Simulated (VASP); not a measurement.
# InSb5 (P4/mmm) in VASP: a series of runs, part 2 of 2

VASP 6.6.1.

### Step 3. Single point, PBE

This run uses another cell than the first one, of 27.07 Å³/atom.

INCAR reads:

```
SYSTEM = InSb5
PREC = Accurate
ENCUT = 520
EDIFF = 1E-6
ISMEAR = 0
SIGMA = 0.1
LREAL = .False.
LASPH = .True.
NELM = 60
ALGO = Normal
ISIF = 2
LWAVE = .False.
LCHARG = .False.
GGA = PE
NBANDS = 28
```

KPOINTS reads:

```
Automatic mesh
0
Gamma
  6 6 1
  0 0 0
```

POSCAR reads:

```
InSb5
1.0
    3.3845200536      0.0000000000      0.0000000000
    0.0000000000      3.3845200536      0.0000000000
    0.0000000000      0.0000000000     14.1813498839
In Sb
1 5
Direct
    0.5000000000      0.5000000000      0.0000000000
    0.5000000000      0.5000000000      0.3346045335
    0.5000000000      0.5000000000      0.6653954665
    0.0000000000      0.0000000000      0.1717531533
    0.0000000000      0.0000000000      0.8282468467
    0.0000000000      0.0000000000      0.5000000000
```

Potentials or basis: VASP PAW PBE potentials, release 64 (In_d, Sb).

Launch:

```
> cat potpaw_PBE.64/In_d/POTCAR potpaw_PBE.64/Sb/POTCAR > POTCAR
> mpirun -np 1 vasp_std > vasp.out
```

OUTCAR:

```text
SYSTEM = InSb5
   PREC = Accurate
   ENCUT = 520
   EDIFF = 1E-6
   ISMEAR = 0
   LREAL = .False.
   LASPH = .True.
   NELM = 60
   ISIF = 2
   GGA = PE

 ion  position               nearest neighbor table
   1  0.500  0.500  0.000-   4 3.41   5 3.41   4 3.41   5 3.41   4 3.41   5 3.41   4 3.41   5 3.41

   2  0.500  0.500  0.335-   4 3.33   4 3.33   4 3.33   4 3.33   6 3.35   6 3.35   6 3.35   6 3.35

   3  0.500  0.500  0.665-   5 3.33   5 3.33   5 3.33   5 3.33   6 3.35   6 3.35   6 3.35   6 3.35

   4  0.000  0.000  0.172-   2 3.33   2 3.33   2 3.33   2 3.33   1 3.41   1 3.41   1 3.41   1 3.41

   5  0.000  0.000  0.828-   3 3.33   3 3.33   3 3.33   3 3.33   1 3.41   1 3.41   1 3.41   1 3.41

   6  0.000  0.000  0.500-   2 3.35   3 3.35   2 3.35   3 3.35   2 3.35   3 3.35   2 3.35   3 3.35

  LATTYP: Found a simple tetragonal cell.
 ALAT       =     3.3845200536
 C/A-ratio  =     4.1900623011

  Lattice vectors:

 A1 = (   3.3845200536,   0.0000000000,   0.0000000000)
 A2 = (   0.0000000000,   3.3845200536,   0.0000000000)
 A3 = (   0.0000000000,   0.0000000000,  14.1813498839)

Analysis of symmetry for initial positions (statically):
=====================================================================
 Subroutine PRICEL returns:
 Original cell was already a primitive cell.

 Routine SETGRP: Setting up the symmetry group for a
 simple tetragonal supercell.

 Subroutine GETGRP returns: Found 16 space group operations
 (whereof 16 operations were pure point group operations)
 out of a pool of 16 trial point group operations.

The static configuration has the point symmetry D_4h.

Analysis of symmetry for dynamics (positions and initial velocities):
=====================================================================
 Subroutine PRICEL returns:
 Original cell was already a primitive cell.

[... 120 lines left out ...]
     AMIX_MAG =   1.60;   BMIX_MAG =  1.00
  volume/ion in A,a.u.               =      27.07       182.71
  Fermi-wavevector in a.u.,A,eV,Ry     =   1.008708  1.906182 13.843815  1.017492
  Thomas-Fermi vector in A             =   2.141591
   LORBIT       =      0    0 simple, 1 ext, 2 COOP (PROOUT), +10 PAW based schemes
   GGA     = PE    functional components
   LHFCALC =     F    Hartree Fock is set to
   AEXX    =    0.0000 exact exchange contribution
   IVDW    =     0    specifies the selected vdW correction
   LEPSILON=     F    determine dielectric tensor
   LRPA    =     F    only Hartree local field effects (RPA)
 non-spin polarized calculation
 Gauss-broadening in eV      SIGMA  =   0.10
  energy-cutoff  :      520.00
  volume of cell :      162.45
 maximum number of plane-waves:      4402
 NGX is ok and might be reduce to    28
   NGX = 13   NGY = 13   NGZ = 53

 number of electron      38.0000000 magnetization

 Free energy of the ion-electron system (eV)
  ---------------------------------------------------
  ext. energy  EPLUGINS =         0.00000000
  ---------------------------------------------------
  free energy    TOTEN  =       -22.07263200 eV

  energy without entropy =      -22.05587417  energy(sigma->0) =      -22.06425309

 E-fermi :   8.3101     XC(G=0): -10.1885

 val. band max:        8.1515034445   @ k =   0.3333   0.3333   0.0000
 cond. band min:       8.3561784817   @ k =   0.3333   0.1667   0.0000
 fundamental gap:      0.2046750372
 Fermi energy:         8.3100898506

 k-point     1 :       0.0000    0.0000    0.0000
  band No.  band energies     occupation
      1      -6.4625      2.00000
      2      -6.3326      2.00000
      3      -6.2004      2.00000
      4      -6.2004      2.00000
      5      -6.1516      2.00000
      6      -4.5543      2.00000
[... 299 lines left out ...]
     27       9.7263      0.00000
     28       9.7263      0.00000

------------------------ aborting loop because EDIFF is reached ----------------------------------------

  FORCE on cell =-STRESS in cart. coord.  units (eV):
  Direction    XX          YY          ZZ          XY          YZ          ZX
  --------------------------------------------------------------------------------------
  -------------------------------------------------------------------------------------
  Total       -0.1428888     -0.1428888     -0.1032559      0.0000000      0.0000000      0.0000000
  in kB       -1.4092793     -1.4092793     -1.0183892      0.0000000      0.0000000      0.0000000
  external PRESSURE =      -1.2789826 kB  Pullay stress =       0.0000000 kB

 VOLUME and BASIS-vectors are now :
 -----------------------------------------------------------------------------
  energy-cutoff  :      520.00
  volume of cell :      162.45
      direct lattice vectors                 reciprocal lattice vectors
     3.384520054  0.000000000  0.000000000     0.295462867  0.000000000  0.000000000
     0.000000000  3.384520054  0.000000000     0.000000000  0.295462867  0.000000000
     0.000000000  0.000000000 14.181349884     0.000000000  0.000000000  0.070515149

 POSITION                                       TOTAL-FORCE (eV/Angst)
 -----------------------------------------------------------------------------------
      1.69226      1.69226      0.00000        -0.000000     -0.000000     -0.000000
      1.69226      1.69226      4.74514         0.000000      0.000000      0.015473
      1.69226      1.69226      9.43621        -0.000000      0.000000     -0.015473
      0.00000      0.00000      2.43569        -0.000000     -0.000000     -0.005515
      0.00000      0.00000     11.74566        -0.000000     -0.000000      0.005515
      0.00000      0.00000      7.09067        -0.000000     -0.000000     -0.000000
 -----------------------------------------------------------------------------------
    total drift:                                0.000000      0.000000     -0.000000

  FREE ENERGIE OF THE ION-ELECTRON SYSTEM (eV)
  ---------------------------------------------------
  free  energy   TOTEN  =       -22.0726319985 eV

  energy  without entropy=      -22.0558741741  energy(sigma->0) =      -22.06425309
```

OSZICAR:

```text
N       E                     dE             d eps       ncg     rms          rms(c)
DAV:   1     0.266498941063E+03    0.26650E+03   -0.14472E+04   560   0.122E+03
DAV:   2     0.222082187504E+01   -0.26428E+03   -0.25542E+03   628   0.282E+02
DAV:   3    -0.212920107067E+02   -0.23513E+02   -0.22710E+02   732   0.873E+01
DAV:   4    -0.221046821802E+02   -0.81267E+00   -0.80563E+00   648   0.174E+01
DAV:   5    -0.221347237351E+02   -0.30042E-01   -0.30027E-01   840   0.375E+00    0.438E+00
DAV:   6    -0.220943019552E+02    0.40422E-01   -0.16064E-01   672   0.239E+00    0.250E+00
DAV:   7    -0.221025917134E+02   -0.82898E-02   -0.26280E-01   672   0.272E+00    0.104E+00
DAV:   8    -0.220713336255E+02    0.31258E-01   -0.12616E-01   612   0.153E+00    0.162E-01
DAV:   9    -0.220726156366E+02   -0.12820E-02   -0.15689E-02   668   0.670E-01    0.126E-01
DAV:  10    -0.220726020764E+02    0.13560E-04   -0.24073E-04   744   0.982E-02    0.856E-02
DAV:  11    -0.220726302646E+02   -0.28188E-04   -0.14138E-04   632   0.623E-02    0.265E-02
DAV:  12    -0.220726318250E+02   -0.15604E-05   -0.41925E-06   652   0.123E-02    0.160E-02
DAV:  13    -0.220726319985E+02   -0.17354E-06   -0.10469E-06   360   0.587E-03
   1 F= -.22072632E+02 E0= -.22064253E+02  d E =-.167578E-01
```

Run time: 77 s. Hardware: 1 thread of Intel Xeon Platinum 8259CL at 2.50GHz (Skylake/Cascade Lake), shared host; peak memory 0.28 GiB.

Results:

```
Free energy            : -22.0726 eV
Pressure               : -0.1 GPa
Largest force          : 0.015 eV/Å
Band gap on the k mesh : zero (bands 19 and 20 overlap by 3.54 eV)
```

Forces in eV/Å, atoms in the order of the input:
```
In   0.000  0.000  0.000
Sb   0.000  0.000  0.015
Sb   0.000  0.000 -0.015
Sb   0.000  0.000 -0.006
Sb   0.000  0.000  0.006
Sb   0.000  0.000  0.000
```

Levels at points of the mesh, in eV from the Fermi level:
| k point | band 16 | band 17 | band 18 | band 19 | band 20 | band 21 | band 22 | band 23 |
| --- | --- | --- | --- | --- | --- | --- | --- | --- |
| (0.00, 0.00, 0.00) | 0.30 | 0.94 | 0.94 | 1.77 | 1.77 | 3.26 | 3.35 | 3.35 |
| (0.50, 0.00, 0.00) | -1.65 | -1.57 | -1.27 | -0.73 | 2.71 | 2.83 | 3.15 | 3.21 |
| (0.50, 0.50, 0.00) | -3.47 | -2.34 | -1.72 | -1.72 | -1.29 | -1.15 | -0.95 | -0.95 |

Caveat: the k points lie up to 0.44 Å⁻¹ apart, too coarse for converged energies and pressures of a metal; spin-orbit coupling is left out, which moves the levels of the heavy elements.

### Step 4. Single point, PBE

This run uses another cell than the first one, of 31.12 Å³/atom.

INCAR reads:

```
  PREC = Accurate
  ENCUT = 520
  EDIFF = 1E-6
  ISMEAR = 0
  SIGMA = 0.1
  LREAL = False
  LASPH = True
  NELM = 100
  ALGO = Normal
  ISIF = 2
  LWAVE = False
  LCHARG = False
  GGA = PE
  NBANDS = 28
```

KPOINTS reads:

```
regular mesh
0
Gamma
  6 6 1
```

POSCAR reads:

```
InSb5
1.0
    3.5324964100      0.0000000000      0.0000000000
    0.0000000000      3.5324964100      0.0000000000
    0.0000000000      0.0000000000     14.9635410400
In Sb
1 5
Direct
    0.5000000000      0.5000000000      0.0000000000
    0.5000000000      0.5000000000      0.3344822800
    0.5000000000      0.5000000000      0.6655177200
    0.0000000000      0.0000000000      0.1759868000
    0.0000000000      0.0000000000      0.8240132000
    0.0000000000      0.0000000000      0.5000000000
```

Potentials or basis: VASP PAW PBE potentials, release 64 (In_d, Sb).

Launch:

```
> cat potpaw_PBE.64/In_d/POTCAR potpaw_PBE.64/Sb/POTCAR > POTCAR
> mpirun -np 1 vasp_std > vasp.out
```

OUTCAR:

```text
PREC = Accurate
   ENCUT = 520
   EDIFF = 1E-6
   ISMEAR = 0
   LREAL = False
   LASPH = True
   NELM = 100
   ISIF = 2
   GGA = PE

 ion  position               nearest neighbor table
   1  0.500  0.500  0.000-   4 3.63   5 3.63   4 3.63   5 3.63   4 3.63   5 3.63   4 3.63   5 3.63

   2  0.500  0.500  0.334-   4 3.44   4 3.44   4 3.44   4 3.44   6 3.52   6 3.52   6 3.52   6 3.52

   3  0.500  0.500  0.666-   5 3.44   5 3.44   5 3.44   5 3.44   6 3.52   6 3.52   6 3.52   6 3.52

   4  0.000  0.000  0.176-   2 3.44   2 3.44   2 3.44   2 3.44   1 3.63   1 3.63   1 3.63   1 3.63

   5  0.000  0.000  0.824-   3 3.44   3 3.44   3 3.44   3 3.44   1 3.63   1 3.63   1 3.63   1 3.63

   6  0.000  0.000  0.500-   2 3.52   3 3.52   2 3.52   3 3.52   2 3.52   3 3.52   2 3.52   3 3.52

  LATTYP: Found a simple tetragonal cell.
 ALAT       =     3.5324964100
 C/A-ratio  =     4.2359677982

  Lattice vectors:

 A1 = (   3.5324964100,   0.0000000000,   0.0000000000)
 A2 = (   0.0000000000,   3.5324964100,   0.0000000000)
 A3 = (   0.0000000000,   0.0000000000,  14.9635410400)

Analysis of symmetry for initial positions (statically):
=====================================================================
 Subroutine PRICEL returns:
 Original cell was already a primitive cell.

 Routine SETGRP: Setting up the symmetry group for a
 simple tetragonal supercell.

 Subroutine GETGRP returns: Found 16 space group operations
 (whereof 16 operations were pure point group operations)
 out of a pool of 16 trial point group operations.

The static configuration has the point symmetry D_4h.

Analysis of symmetry for dynamics (positions and initial velocities):
=====================================================================
 Subroutine PRICEL returns:
 Original cell was already a primitive cell.

 Routine SETGRP: Setting up the symmetry group for a
 simple tetragonal supercell.

 Subroutine GETGRP returns: Found 16 space group operations
 (whereof 16 operations were pure point group operations)
 out of a pool of 16 trial point group operations.

The dynamic configuration has the point symmetry D_4h.

 Subroutine INISYM returns: Found 16 space group operations
 (whereof 16 operations are pure point group operations),
 and found     1 'primitive' translations

----------------------------------------------------------------------------------------

                                     Primitive cell

  volume of cell :     186.7230

  direct lattice vectors                    reciprocal lattice vectors
     3.532496410  0.000000000  0.000000000     0.283085921  0.000000000  0.000000000
     0.000000000  3.532496410  0.000000000     0.000000000  0.283085921  0.000000000
     0.000000000  0.000000000 14.963541040     0.000000000  0.000000000  0.066829101

  length of vectors
     3.532496410  3.532496410 14.963541040     0.283085921  0.283085921  0.066829101

  position of ions in fractional coordinates (direct lattice)
     0.500000000  0.500000000  0.000000000
     0.500000000  0.500000000  0.334482280
     0.500000000  0.500000000  0.665517720
     0.000000000  0.000000000  0.175986800
[... 39 lines left out ...]
            Coordinates               Weight
  0.000000  0.000000  0.000000      1.000000
  0.166667  0.000000  0.000000      4.000000
  0.333333  0.000000  0.000000      4.000000
  0.500000  0.000000  0.000000      2.000000
  0.166667  0.166667  0.000000      4.000000
  0.333333  0.166667  0.000000      8.000000
  0.500000  0.166667  0.000000      4.000000
  0.333333  0.333333  0.000000      4.000000
  0.500000  0.333333  0.000000      4.000000
  0.500000  0.500000  0.000000      1.000000
   k-points           NKPTS =     10   k-points in BZ     NKDIM =     10   number of bands    NBANDS=     28
   number of dos      NEDOS =    301   number of ions     NIONS =      6
   total plane-waves  NPLWV =  87808
   dimension x,y,z NGX =    28 NGY =   28 NGZ =  112
   dimension x,y,z NGXF=    56 NGYF=   56 NGZF=  224
   ions per type =               1   5
   NGX,Y,Z   is equivalent  to a cutoff of  13.18, 13.18, 12.44 a.u.
   NGXF,Y,Z  is equivalent  to a cutoff of  26.35, 26.35, 24.89 a.u.
 SYSTEM =  unknown system
   PREC   = accura    normal or accurate (medium, high low for compatibility)
   ISTART =      0    job   : 0-new  1-cont  2-samecut
   ICHARG =      2    charge: 1-file 2-atom 10-const
   ISPIN  =      1    spin polarized calculation?
   LNONCOLLINEAR =      F non collinear calculations
   LSORBIT =      F    spin-orbit coupling
   LASPH  =      T    aspherical Exc in radial PAW
   ENCUT  =  520.0 eV  38.22 Ry    6.18 a.u.   6.57  6.57 27.82*2*pi/ulx,y,z
   NELM   =    100;   NELMIN=  2; NELMDL= -5     # of ELM steps
   EDIFF  = 0.1E-05   stopping-criterion for ELM
   LREAL  =      F    real-space projection
   EDIFFG = 0.1E-04   stopping-criterion for IOM
   NSW    =      0    number of steps for IOM
   IBRION =     -1    ionic relax: 0-MD 1-quasi-New 2-CG
   NFREE  =      0    steps in history (QN), initial steepest desc. (CG)
   ISIF   =      2    stress and relaxation
   ISYM   =      2    0-nonsym 1-usesym 2-fastsym
   POTIM  = 0.5000    time-step for ionic-motion
   TEBEG  =    0.0;   TEEND  =   0.0 temperature during run
   PSTRESS=    0.0 pullay stress
   NELECT =      38.0000    total number of electrons
   NUPDOWN=      -1.0000    fix difference up-down
   EMIN   =  10.00;   EMAX   =-10.00  energy-range for DOS
   EFERMI =   0.00;   METHOD = LEGACY
   ISMEAR =     0;   SIGMA  =   0.10  broadening in eV -4-tet -1-fermi 0-gaus
   EFERMI_NEDOS =   21; number of points for ismear=-14 and -15
   IALGO  =     38    algorithm
   IMIX   =      4    mixing-type and parameters
     AMIX     =   0.40;   BMIX     =  1.00
     AMIX_MAG =   1.60;   BMIX_MAG =  1.00
  volume/ion in A,a.u.               =      31.12       210.01
  Fermi-wavevector in a.u.,A,eV,Ry     =   0.962949  1.819710 12.616292  0.927271
  Thomas-Fermi vector in A             =   2.092452
   LORBIT       =      0    0 simple, 1 ext, 2 COOP (PROOUT), +10 PAW based schemes
   GGA     = PE    functional components
   LHFCALC =     F    Hartree Fock is set to
   AEXX    =    0.0000 exact exchange contribution
   IVDW    =     0    specifies the selected vdW correction
   LEPSILON=     F    determine dielectric tensor
   LRPA    =     F    only Hartree local field effects (RPA)
 non-spin polarized calculation
 Gauss-broadening in eV      SIGMA  =   0.10
  energy-cutoff  :      520.00
  volume of cell :      186.72
 maximum number of plane-waves:      5095
 NGX is ok and might be reduce to    28
   NGX = 13   NGY = 13   NGZ = 55

 number of electron      38.0000011 magnetization

 Free energy of the ion-electron system (eV)
  ---------------------------------------------------
  ext. energy  EPLUGINS =         0.00000000
  ---------------------------------------------------
  free energy    TOTEN  =       -21.58235945 eV

  energy without entropy =      -21.55454394  energy(sigma->0) =      -21.56845170

 E-fermi :   6.6594     XC(G=0):  -9.5778

 val. band max:        6.6224419645   @ k =   0.3333   0.3333   0.0000
 cond. band min:       6.6833875687   @ k =   0.1667   0.1667   0.0000
 fundamental gap:      0.0609456042
 Fermi energy:         6.6594229144

 k-point     1 :       0.0000    0.0000    0.0000
  band No.  band energies     occupation
      1      -8.0646      2.00000
      2      -7.9555      2.00000
      3      -7.8684      2.00000
      4      -7.8684      2.00000
      5      -7.8504      2.00000
      6      -5.2660      2.00000
[... 299 lines left out ...]
     27       7.9041      0.00000
     28       7.9041      0.00000

------------------------ aborting loop because EDIFF is reached ----------------------------------------

  FORCE on cell =-STRESS in cart. coord.  units (eV):
  Direction    XX          YY          ZZ          XY          YZ          ZX
  --------------------------------------------------------------------------------------
  -------------------------------------------------------------------------------------
  Total       -6.2998900     -6.2998900     -6.8074673      0.0000000      0.0000000      0.0000000
  in kB      -54.0562247    -54.0562247    -58.4114937      0.0000000      0.0000000      0.0000000
  external PRESSURE =     -55.5079810 kB  Pullay stress =       0.0000000 kB

 VOLUME and BASIS-vectors are now :
 -----------------------------------------------------------------------------
  energy-cutoff  :      520.00
  volume of cell :      186.72
      direct lattice vectors                 reciprocal lattice vectors
     3.532496410  0.000000000  0.000000000     0.283085921  0.000000000  0.000000000
     0.000000000  3.532496410  0.000000000     0.000000000  0.283085921  0.000000000
     0.000000000  0.000000000 14.963541040     0.000000000  0.000000000  0.066829101

 POSITION                                       TOTAL-FORCE (eV/Angst)
 -----------------------------------------------------------------------------------
      1.76625      1.76625      0.00000         0.000000      0.000000      0.000000
      1.76625      1.76625      5.00504        -0.000000     -0.000000      0.080463
      1.76625      1.76625      9.95850         0.000000      0.000000     -0.080463
      0.00000      0.00000      2.63339         0.000000      0.000000      0.100988
      0.00000      0.00000     12.33016         0.000000      0.000000     -0.100988
      0.00000      0.00000      7.48177         0.000000      0.000000      0.000000
 -----------------------------------------------------------------------------------
    total drift:                                0.000000      0.000000     -0.000000

  FREE ENERGIE OF THE ION-ELECTRON SYSTEM (eV)
  ---------------------------------------------------
  free  energy   TOTEN  =       -21.5823594520 eV

  energy  without entropy=      -21.5545439424  energy(sigma->0) =      -21.56845170
```

It took 72 s on 1 thread of Intel Xeon Platinum 8259CL at 2.50GHz (Skylake/Cascade Lake), shared host; peak memory 0.29 GiB.

Results:

* Free energy: -21.5824 eV
* Pressure: -5.6 GPa
* Largest force: 0.101 eV/Å
* Band gap on the k mesh: zero (bands 19 and 20 overlap by 3.13 eV)

Forces on the atoms (eV/Å):
```
In   0.000  0.000  0.000
Sb   0.000  0.000  0.080
Sb   0.000  0.000 -0.080
Sb   0.000  0.000  0.101
Sb   0.000  0.000 -0.101
Sb   0.000  0.000  0.000
```

Caveat: the k points lie up to 0.42 Å⁻¹ apart, too coarse for converged energies and pressures of a metal; spin-orbit coupling is left out, which moves the levels of the heavy elements.

### Step 5. Overview

| task | cell | k mesh | cutoff (eV) | gap on the mesh (eV) | pressure (GPa) | largest force (eV/Å) |
| --- | --- | --- | --- | --- | --- | --- |
| relaxation of cell and atoms | relaxed from a = 3.377, b = 3.377, c = 14.503 Å, 6 atoms, atomic positions A | 12 × 12 × 4 | 600 | - | 0.0 | 0.01 |
| single point | a = 3.385, b = 3.385, c = 14.181 Å, 6 atoms, atomic positions B | 6 × 6 × 1 | 520 | none | -0.1 | 0.02 |
| single point | a = 3.532, b = 3.532, c = 14.964 Å, 6 atoms, atomic positions C | 6 × 6 × 1 | 520 | none | -5.6 | 0.10 |

Alike in all rows: level PBE; potentials or basis VASP PAW PBE potentials, release 64 (In_d, Sb); no spin polarisation; smearing gaussian 0.1 eV.

Caveats: some runs use coarse meshes; spin-orbit coupling is left out, which moves the levels of the heavy elements; the highest band isn't always empty, so the run may have too few bands (at least some runs); a cell axis changed by over 15 % at a fixed basis, so the end point is rough (at least some runs).

Total energies depend on the potentials used, so only differences within one code and one set of settings carry meaning.

The «fundamental gap» in VASP's log is the distance between the sampled levels on either side of the Fermi energy, which even a metal has on a finite mesh.

Checking the settings:

The output of one of the VASP runs behind these results (InSb5, PBE, 12×12×4 mesh; its input isn't in this part, but step 5 uses its results) holds a warning:

```
Your highest band is occupied at some k-points! Unless you are
performing a calculation for an insulator or semiconductor, without
unoccupied bands, you have included TOO FEW BANDS!! Please increase
the parameter NBANDS in file INCAR to ensure that the highest band
is unoccupied at all k-points. It is always recommended to include
a few unoccupied bands to accelerate the convergence of
molecular-dynamics runs (even for insulators or semiconductors),
since the presence of unoccupied bands improves wavefunction
prediction and helps to suppress 'band-crossings'.
```

With 23 bands the highest one wasn't always empty. A run without an empty band can't tell whether further states should be occupied, and if they should, its results are off.

So the calculation was run again with this line in the INCAR, and nothing else changed:

```
NBANDS = 33
```

The warning no longer appears.

|  | first run | second run |
| --- | --- | --- |
| energy per atom, σ → 0 (eV) | -3.6411 | -3.6411 |
| relaxed volume per atom (Å³) | 28.20 | 28.21 |
| relaxed length of the first cell vector (Å) | 3.162 | 3.162 |
| relaxed length of the third cell vector (Å) | 16.930 | 16.927 |

Here the values hardly move, which could only be known by checking.

Both runs used VASP 6.6.1, the later one in a build with local bug fixes. The second took 143 min on one core of an Intel Xeon 6975P-C, on a shared host.
